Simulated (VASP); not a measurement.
**Pr: single point with PBE**

The system is Pr.

```
Pr
1.0
     3.57754    0.00000    0.00000
    -1.78877    3.09824    0.00000
     0.00000    0.00000   11.68562
Pr
4
Direct
  0.00000 0.00000 0.00000
  0.00000 0.00000 0.50000
  0.33333 0.66667 0.75000
  0.66667 0.33333 0.25000
```

* Program: VASP 6.6.1
* Task: single point
* Functional: PBE
* Potentials or basis: VASP PAW PBE potentials, release 64 (Pr)
* Cutoff: 520 eV
* k mesh: 5 × 5 × 2
* Occupations: fermi-dirac, width 0.1 eV
* Spin: collinear spin, ferromagnetic start
* Starting moments: [2.369, 2.369, 2.355, 2.355] μB

- Pressure: 0.4 GPa
- Net moment: 10.67 μB per cell
- Site moments: Pr +2.17, +2.18 μB
- Valence electrons inside the program's atomic spheres: Pr 10.05, 10.04

Stress tensor (GPa, compression positive):
```
 0.73  0.00  0.00
 0.00  0.73  0.00
 0.00  0.00 -0.35
```

Levels at points of the mesh, in eV from the Fermi level:
Spin up:
| k point | band 28 | band 29 | band 30 | band 31 | band 32 | band 33 | band 34 | band 35 | band 36 | band 37 |
| --- | --- | --- | --- | --- | --- | --- | --- | --- | --- | --- |
| (0.00, 0.00, 0.00) | -0.05 | -0.02 | -0.02 | 0.00 | 0.07 | 0.07 | 0.14 | 0.17 | 0.25 | 0.25 |
| (0.00, 0.00, 0.50) | -0.10 | 0.04 | 0.04 | 0.04 | 0.04 | 0.14 | 0.14 | 0.25 | 0.25 | 0.32 |
Spin down:
```
           k point  band 18  band 19  band 20  band 21  band 22  band 23
(0.00, 0.00, 0.00)    -1.65    -1.64    -1.39     0.76     1.03     1.14
(0.00, 0.00, 0.50)    -2.63    -1.34    -1.34     1.00     1.00     1.20
```

It took 35 min on 1 thread of Oxide Virtual Turin-like Processor (shared host), peak memory 0.31 GiB.

Caveat: the k points lie up to 0.41 Å⁻¹ apart; the magnetic or orbital state may not be the lowest; spin-orbit coupling is left out, which moves the levels of the heavy elements. The state reached can hang on the start; a lower one may exist.

A second look at the settings:

The output of the VASP run above holds a warning:

```
Your highest band is occupied at some k-points! Unless you are
performing a calculation for an insulator or semiconductor, without
unoccupied bands, you have included TOO FEW BANDS!! Please increase
the parameter NBANDS in file INCAR to ensure that the highest band
is unoccupied at all k-points. It is always recommended to include
a few unoccupied bands to accelerate the convergence of
molecular-dynamics runs (even for insulators or semiconductors),
since the presence of unoccupied bands improves wavefunction
prediction and helps to suppress 'band-crossings'.
```

With 38 bands the highest one wasn't always empty. A run without an empty band can't tell whether further states should be occupied, and if they should, its results are off.

The run was repeated with this line in the INCAR, and nothing else changed:

```
NBANDS = 54
```

The warning no longer appears.

|  | first run | second run |
| --- | --- | --- |
| energy per atom, σ → 0 (eV) | -5.4645 | -5.4201 |
| size of the cell's net moment (μB) | 10.67 | 10.58 |

With the change the energy per atom rises by 0.0444 eV and the net moment falls by 0.09 μB. The second run ends at a higher free energy than the first, so it may have settled in another state. The other settings and the input cell are as before, and weren't tested.

Both runs used VASP 6.6.1, the later one in a build with local bug fixes that don't change this comparison. The second took 7.5 min on one core of an Intel Xeon 6975P-C, on a shared host.

The run was launched with:

```sh
cat potpaw_PBE.64/Pr/POTCAR > POTCAR
mpirun -np 1 vasp_std > vasp.out
```
